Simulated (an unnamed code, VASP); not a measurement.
# WS2: VASP beside the unnamed code, part 3 of 3

One calculation is typed for both programs; each brings its own data sets. How far apart do they land? The cell is taken from a series of runs on this material, whose earlier steps may have relaxed, scaled, displaced or heated it; both programs get it as it stands.

VASP 6.6.1 and the unnamed code.

So far: VASP: zone-centre phonons, PBEsol, pair 1; the unnamed code: zone-centre phonons, PBEsol, pair 1; Side by side; VASP: zone-centre phonons, PBEsol, pair 2; the unnamed code: zone-centre phonons, PBEsol, pair 2; Comparison.

### Step 8. VASP: zone-centre phonons, PBEsol, pair 3

Level of this step: PBEsol, no spin polarisation; plane waves and PAW (W, S) (VASP).

Second derivatives magnify differences that forces hide, and they need a tight electronic threshold.

INCAR reads:

```
SYSTEM = WS2
PREC = Accurate
ENCUT = 600
EDIFF = 1E-08
NELM = 120
ISMEAR = 0
SIGMA = 0.01
LREAL = .FALSE.
ALGO = Normal
GGA = PS
NBANDS = 15
LASPH = .TRUE.
LORBIT = 11
LWAVE = .FALSE.
LCHARG = .FALSE.
ISIF = 2
LDIPOL = .TRUE.
IDIPOL = 3
DIPOL = 0.5 0.5 0.333
LVHAR = .TRUE.
IBRION = 8
GGA_COMPAT = .FALSE.
EFERMI = MIDGAP
NELMDL = -8
KPAR = 2
```

POSCAR reads:

```
WS2
1.0
    3.1458467052      0.0000000000      0.0000000000
   -1.5729233526      2.7516269947      0.0000000000
    0.0000000000      0.0000000000     30.0000000000
W S
1 2
Direct
    0.3337258458      0.6674516917      0.3333333333
    0.6664704104      0.3329408208      0.3853707455
    0.6664704104      0.3329408208      0.2812959211
```

KPOINTS reads:

```
Automatic mesh
0
Gamma
12 12 1
0 0 0
```

Potentials, in the order of the species: W and S (PBE family, release 64).

The run is started by

```console
$ mpirun -np 2 vasp_std
```

Numbers of over 12 decimals in the logs are rounded to 6 here.

The program printed:

```text
[... set-up lines as in an earlier step ...]
 entering main loop
       N       E                     dE             d eps       ncg     rms          rms(c)
DAV:   1     0.147232305344E+03    0.14723E+03   -0.62010E+03  1290   0.953E+02
DAV:   2    -0.711629726480E+01   -0.15435E+03   -0.14325E+03  2210   0.169E+02
DAV:   3    -0.262536648480E+02   -0.19137E+02   -0.18907E+02  1837   0.750E+01
DAV:   4    -0.266600049386E+02   -0.40634E+00   -0.40425E+00  1727   0.135E+01
[...]
DAV:  28    -0.253046222917E+02   -0.47525E-07    0.57916E-10  1443   0.586E-05    0.359E-05
DAV:  29    -0.253046223143E+02   -0.22610E-07    0.67256E-10  1142   0.415E-05    0.153E-05
DAV:  30    -0.253046223193E+02   -0.49420E-08    0.77477E-10  1366   0.242E-05
   1 F= -.25304622E+02 E0= -.25304622E+02  d E =0.000000E+00
 Linear response reoptimize wavefunctions to high precision
DAV:   1    -0.253046223205E+02   -0.12742E-08    0.81641E-10  1163   0.105E-05
DAV:   2    -0.253046223206E+02   -0.44565E-10    0.82259E-10  1415   0.477E-06
 Linear response DOF=           6
 Linear response progress:
[...]
RMM:  17    -0.926683072348E-01   -0.10672E-08   -0.19055E-07  2095   0.114E-04    0.118E-07
RMM:  18    -0.926683066790E-01    0.55584E-09   -0.18923E-07  2110   0.114E-04    0.108E-07
RMM:  19    -0.926683067365E-01   -0.57468E-10   -0.18924E-07  2027   0.114E-04    0.317E-08
 first order change of Fermi-energy  -0.36370E-02
 force on displaced ion       2 direction 2 :   0.000 -10.633   0.166
 Linear response progress:
  Degree of freedom:   6/  6
       N       E                     dE             d eps       ncg     rms          rms(c)
RMM:   1    -0.197925162850E+00   -0.19793E+00   -0.14973E-01  3677   0.252E+00
RMM:   2    -0.153569251044E+00    0.44356E-01   -0.17334E-02  2193   0.830E-01    0.400E-01
RMM:   3    -0.148685719660E+00    0.48835E-02   -0.14251E-02  2321   0.445E-01    0.296E-01
RMM:   4    -0.147970523318E+00    0.71520E-03   -0.10505E-03  2121   0.164E-01    0.173E-01
[...]
RMM:  24    -0.148681900087E+00   -0.43234E-07   -0.27877E-07  2122   0.919E-05    0.569E-07
RMM:  25    -0.148681927549E+00   -0.27462E-07   -0.27606E-07  2220   0.921E-05    0.202E-07
RMM:  26    -0.148681936754E+00   -0.92057E-08   -0.27941E-07  2031   0.916E-05    0.733E-08
 first order change of Fermi-energy   0.16939E+01
 force on displaced ion       2 direction 3 :   0.000   0.171 -20.580
 Linear response finished
```

OUTCAR, selected parts (step 8):

```text
  Total       -0.3118509     -0.9539737     -0.0842632      0.0000000      0.0000000      0.0000000
  in kB       -1.9240182     -5.8857064     -0.5198762      0.0000000      0.0000000      0.0000000
  external PRESSURE =      -2.7765336 kB  Pullay stress =       0.0000000 kB

 POSITION                                       TOTAL-FORCE (eV/Angst)
 -----------------------------------------------------------------------------------
     -0.00000      1.83658     10.00000         0.000000      0.001113      0.000000
      1.57292      0.91613     11.56112        -0.000000     -0.000556     -0.024262
      1.57292      0.91613      8.43888        -0.000000     -0.000556      0.024262
 -----------------------------------------------------------------------------------
    total drift:                               -0.000000      0.000316      0.000001

[... 1 part as in an earlier step ...]

[... 1 further part left out ...]
```

### Step 9. The unnamed code: zone-centre phonons, PBEsol, pair 3

The same cell, functional and mesh now go to the unnamed code, which takes its cutoff from its data sets.

The cell is taken from a series of runs on this material, whose earlier steps may have relaxed, scaled, displaced or heated it; both programs get it as it stands.

input.yaml reads:

```yaml
crystal:
  lattice:
    - [3.1458467052, 0.0, 0.0]
    - [-1.5729233526, 2.7516269947, 0.0]
    - [0.0, 0.0, 30.0]
  atoms:
    - { symbol: W, position: [0.3337258458, 0.6674516917, 0.3333333333] }
    - { symbol: S, position: [0.6664704104, 0.3329408208, 0.3853707455] }
    - { symbol: S, position: [0.6664704104, 0.3329408208, 0.2812959211] }
  periodic: [true, true, false]
kpoints:
  mp_grid: { grid: [12, 12, 1] }
hamiltonian:
  xc: pbesol
  pseudopotentials: { kind: paw, paw: { folder: soft_1 }, xc_functional: pbe }
scf:
  occupations: { method: fixed }
output:
  eigenvalues: true
phonons:
  method: dfpt
```

The run is started by

```console
$ dft run input.yaml --threads 4 --pin off --max-ram 16384MiB --backend cpu --events-out ev --progress --plain --runs-dir out
```

The program printed:

```text
[...]
Crystal: 3 atoms, lattice volume = 259.686 Å³
Basis set: ecut = 420 eV, 5025 PW (Γ), exchange–correlation on 48×48×432 points (8 copies of the dense FFT grid, shifted against one another)
Bands: 17, of which v1, the nominal top of the filled ones, is band 13 counted from 1 (12 counted from 0)
Symmetry: 4 space group operations
k-points: 43 of 144 (irreducible under 2 space group operations, time reversal used)
[...]
k-point 2: bands = [... 9 lower, -8.1503, -7.9345, -7.1475, -6.1526, -3.3773, -2.9057, -2.9008, -2.0565]
  k-point 42: bands = [... 9 lower, -9.3523, -9.0942, -7.6301, -6.4023, -3.2694, -2.3259, -2.2968, -0.5439]
[...]
ASR residual: 2.571e-4 → 0.000e0 eV/Å²; symmetrization residual: 7.044e-6 eV/Å²
  ASR residual per site (eV/Å²): 2.57e-4 5.04e-5 5.04e-5
  Γ frequencies (cm⁻¹): 0.00 0.00 0.00 293.23 294.92 352.37 354.84 415.46 435.50
[...]
[key lines of the parts left out:]
SCF converged after 10 iterations
Free energy (F): -12030.065939 eV
Fermi energy:    -5.761347 eV
```

Wall time 38 s (4 threads of Arm Neoverse V2, shared host); peak memory 1 GiB.

### Step 10. Comparison

What differs besides the data sets and the points named for the pairs above, as far as they apply: the data sets hold 26 valence electrons in the unnamed code (on its PAW soft_1 files) and 18 in VASP. Total energies have different zeros and are not compared.

Compared:

| quantity | unnamed code | VASP | difference |
| --- | --- | --- | --- |
| frequency 9 of the sorted lists (cm⁻¹) | 435.5 | 466.4 | -30.9 |

That frequency is where the two lists differ most. Here are all the zone-centre modes by rising frequency (cm⁻¹; imaginary ones negative). Three are rigid translations and should lie at zero:

| program | modes |
| --- | --- |
| unnamed code | 0.0, 0.0, 0.0, 293.2, 294.9, 352.4, 354.8, 415.5, 435.5 |
| VASP | -28.9, 0.0, 0.0, 295.2, 296.9, 354.5, 357.0, 420.3, 466.4 |

Not compared: the zone-centre modes one by one (VASP has an acoustic mode far from zero). Where the cell holds vacuum, a pressure given here is an average over it and none of the material.

### Step 11. What came out

```json
{"difference in frequency 9 of the sorted lists (zone-centre phonons, PBEsol, pair 1)": "-31 cm⁻¹", "difference in frequency 9 of the sorted lists (zone-centre phonons, PBEsol, pair 2)": "-31 cm⁻¹", "difference in frequency 9 of the sorted lists (zone-centre phonons, PBEsol, pair 3)": "-31 cm⁻¹"}
```

In words: The difference in frequency 9 of the sorted lists is -31 cm⁻¹ (zone-centre phonons, PBEsol, pair 1). The data sets hold unlike numbers of valence electrons (26 in the unnamed code and 18 in VASP), so part of the differences may come from the potentials. What causes the difference of the zone-centre phonons, PBEsol, pair 1 pair stays open here. What causes the difference of the zone-centre phonons, PBEsol, pair 2 pair stays open here. What causes the difference of the zone-centre phonons, PBEsol, pair 3 pair stays open here. 1 further pair of this series is not shown here. Such differences can come from data sets, numerical settings and the points named under the comparisons, not from the functional's error against experiment.

### Going back: the dipole correction in a response run

Step 2, named below, is in an earlier part.

The input of VASP's phonon run in step 2 combines linear response (IBRION = 8) with the dipole correction (LDIPOL). VASP doesn't warn of that, but in this version the combination can spoil the modes that move atoms along the normal. The modes show it: a free slab can be moved in any direction at no cost, so three of them must be zero, yet only two lie within 10 cm⁻¹ of zero.

The rerun leaves the dipole correction out. Changes to INCAR:

```diff
-LDIPOL = .TRUE.
-IDIPOL = 3
-DIPOL = 0.5 0.5 0.333
-LVHAR = .TRUE.
-KPAR = 2
+KPAR = 8
```

KPAR shares the k points among the ranks. Before and after:

| run | LDIPOL |
| --- | --- |
| first run | on |
| rerun | off |
| finite displacements | on |

The modes in cm⁻¹, with imaginary ones negative and each column sorted, so that a row need not be the same vibration throughout:

| no. | first run | rerun | finite displacements |
| --- | --- | --- | --- |
| 1 | -29.0 | 0.0 | 0.0 |
| 2 | 0.0 | 0.0 | 0.0 |
| 3 | 0.0 | 0.0 | 0.0 |
| 4 | 297.3 | 297.3 | 297.3 |
| 5 | 297.3 | 297.3 | 297.3 |
| 6 | 357.8 | 357.8 | 357.8 |
| 7 | 357.8 | 357.8 | 357.8 |
| 8 | 421.2 | 420.6 | 420.6 |
| 9 | 468.9 | 440.1 | 440.1 |

Finite displacements (IBRION = 6) are an independent check, and do work with the dipole correction. Row by row, the rerun and that check differ by at most 0.1 cm⁻¹. Differences are taken before rounding. The first run was on 2 MPI ranks of Intel Xeon Platinum 8259CL at 2.50GHz (Skylake/Cascade Lake), shared host. The new runs used another build of VASP 6.6.1, on 8 MPI ranks of AMD EPYC (Zen 3) in a virtual machine, shared host.

Other runs of this study shared this setting, and were rerun too (modes are numbered from the lowest):

| run | quantity | first | rerun |
| --- | --- | --- | --- |
| PBEsol phonon run, first cell vector 3.177 Å | mode 1 (cm⁻¹) | -28.9 | 0.0 |
|  | mode 9 (cm⁻¹) | 466.4 | 437.7 |
| PBEsol phonon run, first cell vector 3.146 Å (step 8) | mode 1 (cm⁻¹) | -28.9 | 0.0 |
|  | mode 9 (cm⁻¹) | 466.4 | 437.7 |

Row by row, the first run and the rerun differ most at no. 1 (-29.0 against 0.0 cm⁻¹) and no. 9 (468.9 against 440.1 cm⁻¹). These values supersede the first ones. Other numbers and conclusions above still rest on the first settings, and may be off too.

[Lines on the potential files, build, host, timing and source positions are cut from VASP's logs without a mark.]

[Logs are printed without paths, hosts, clocks, repeated set-up lines and the standing remarks that a program may print on its own settings, such as how far it seeks lower states.]

[Hosts, paths, dates, database ids (printed as entryN), source tags and the programs' standing remarks are cut or masked in the printed files.]

[VASP runs that did not converge can be left out without a line of their own.]
